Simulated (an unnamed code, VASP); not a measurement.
One calculation of Ca3SiIr, two programs

Contents of INCAR:

```
PREC = Accurate
ENCUT = 500
EDIFF = 1E-7
ISMEAR = 0
SIGMA = 0.0184
LREAL = F
LASPH = T
NELM = 120
ALGO = Normal
ISIF = 3
LWAVE = F
LCHARG = F
GGA = PE
IBRION = 2
NSW = 60
EDIFFG = -0.01
GGA_COMPAT = F
NELMIN = 4
```

File KPOINTS:

```
regular mesh
0
Gamma
  4 4 4
```

File POSCAR:

```
Ca3SiIr
1.0
    4.8022850000      0.0000000000      0.0000000000
    0.0000000000      4.8022850000      0.0000000000
    0.0000000000      0.0000000000      4.8022850000
Ca Si Ir
3 1 1
Direct
    0.5000000000      0.0000000000      0.0000000000
    0.0000000000      0.5000000000      0.0000000000
    0.0000000000      0.0000000000      0.5000000000
    0.5000000000      0.5000000000      0.5000000000
    0.0000000000      0.0000000000      0.0000000000
```

Input for the unnamed code:

```yaml
crystal:
  lattice:
    - [4.802285, 0.0, 0.0]
    - [0.0, 4.802285, 0.0]
    - [0.0, 0.0, 4.802285]
  atoms:
    - { symbol: Ca, position: [0.5, 0.0, 0.0] }
    - { symbol: Ca, position: [0.0, 0.5, 0.0] }
    - { symbol: Ca, position: [0.0, 0.0, 0.5] }
    - { symbol: Si, position: [0.5, 0.5, 0.5] }
    - { symbol: Ir, position: [0.0, 0.0, 0.0] }
  symmetry: { tolerance: 0.0003 }
kpoints:
  mp_grid: { grid: [4, 4, 4], shift: [0, 0, 0] }
magnetization:
  spin_polarized: false
scf:
  occupations: { method: gaussian, width: 0.0184 }
hamiltonian:
  pseudopotentials: { kind: paw }
  xc: pbe
basis:
  ecutwfc: 420
output:
  forces: true
  stress: true
  eigenvalues: true
relax:
  max_steps: 40
  cell: {}
```

Alike in both runs: task relaxation of cell and atoms; functional PBE; k mesh 4 × 4 × 4; occupations gaussian, width 0.0184 eV; no spin polarisation.

```csv
,VASP,unnamed code
version,VASP 6.6.1,unnamed code
potentials or method,"VASP PAW PBE potentials, release 64 (Ca_sv, Si, Ir)",PAW plane waves
plane-wave cutoff (eV),500,420
valence electrons in the cell,43,51
```

The unnamed code gave:

```
gap on the k mesh at the Fermi level, each at its own relaxed structure (eV)  : none
relaxed volume (Å³/atom)                                                      : 30.92
relaxed length of the cell vector where the two differ most in proportion (Å) : 5.367
```

**Question.** What did VASP give for the same quantities?

**Answer.** gap on the k mesh at the Fermi level, each at its own relaxed structure (eV): none; relaxed volume (Å³/atom): 31.05; relaxed length of the cell vector where the two differ most in proportion (Å): 5.375.

A gap of «none» marks a metal or a gap that the smearing closes. VASP's potentials hold 43 valence electrons a cell and the unnamed code's 51, so a difference there can come from the potentials and not from the codes.

Neither program's run includes spin-orbit coupling. Noted on VASP's run: the volume moved by over 15 %; the highest band isn't always empty, so the run may have too few bands.

How long it took:

|  | unnamed code | VASP |
| --- | --- | --- |
| wall time | 27 s | not given |
| run on | 1 thread | 1 core |
| processor | Arm Neoverse V1 | Intel Xeon 8481C |
| launch command | `dft run input.yaml --threads 1 --pin off --max-ram 2560MiB --backend cpu --events-out ev --progress --plain --runs-dir out` | `mpirun -np 1 vasp_std > vasp.out` |

Each time is that of a single run on a shared host, so it is rough. The unnamed code's time covers its whole relaxation, of 9 steps. The unnamed code was a development build.

Refining the calculation:

There is a warning in the output of the VASP run above:

```
Your highest band is occupied at some k-points! Unless you are
performing a calculation for an insulator or semiconductor, without
unoccupied bands, you have included TOO FEW BANDS!! Please increase
the parameter NBANDS in file INCAR to ensure that the highest band
is unoccupied at all k-points. It is always recommended to include
a few unoccupied bands to accelerate the convergence of
molecular-dynamics runs (even for insulators or semiconductors),
since the presence of unoccupied bands improves wavefunction
prediction and helps to suppress 'band-crossings'.
```

With 25 bands the highest one wasn't always empty. A run without an empty band can't tell whether further states should be occupied, and if they should, its results are off.

The run was repeated with this line in the INCAR, and nothing else changed:

```
NBANDS = 35
```

The warning no longer appears.

|  | first run | second run |
| --- | --- | --- |
| relaxed volume per atom (Å³) | 31.05 | 31.05 |
| relaxed length of the first cell vector (Å) | 5.375 | 5.375 |

Here the values hardly move, which could only be known by checking.

Both runs used VASP 6.6.1, the later one in a build with local bug fixes.
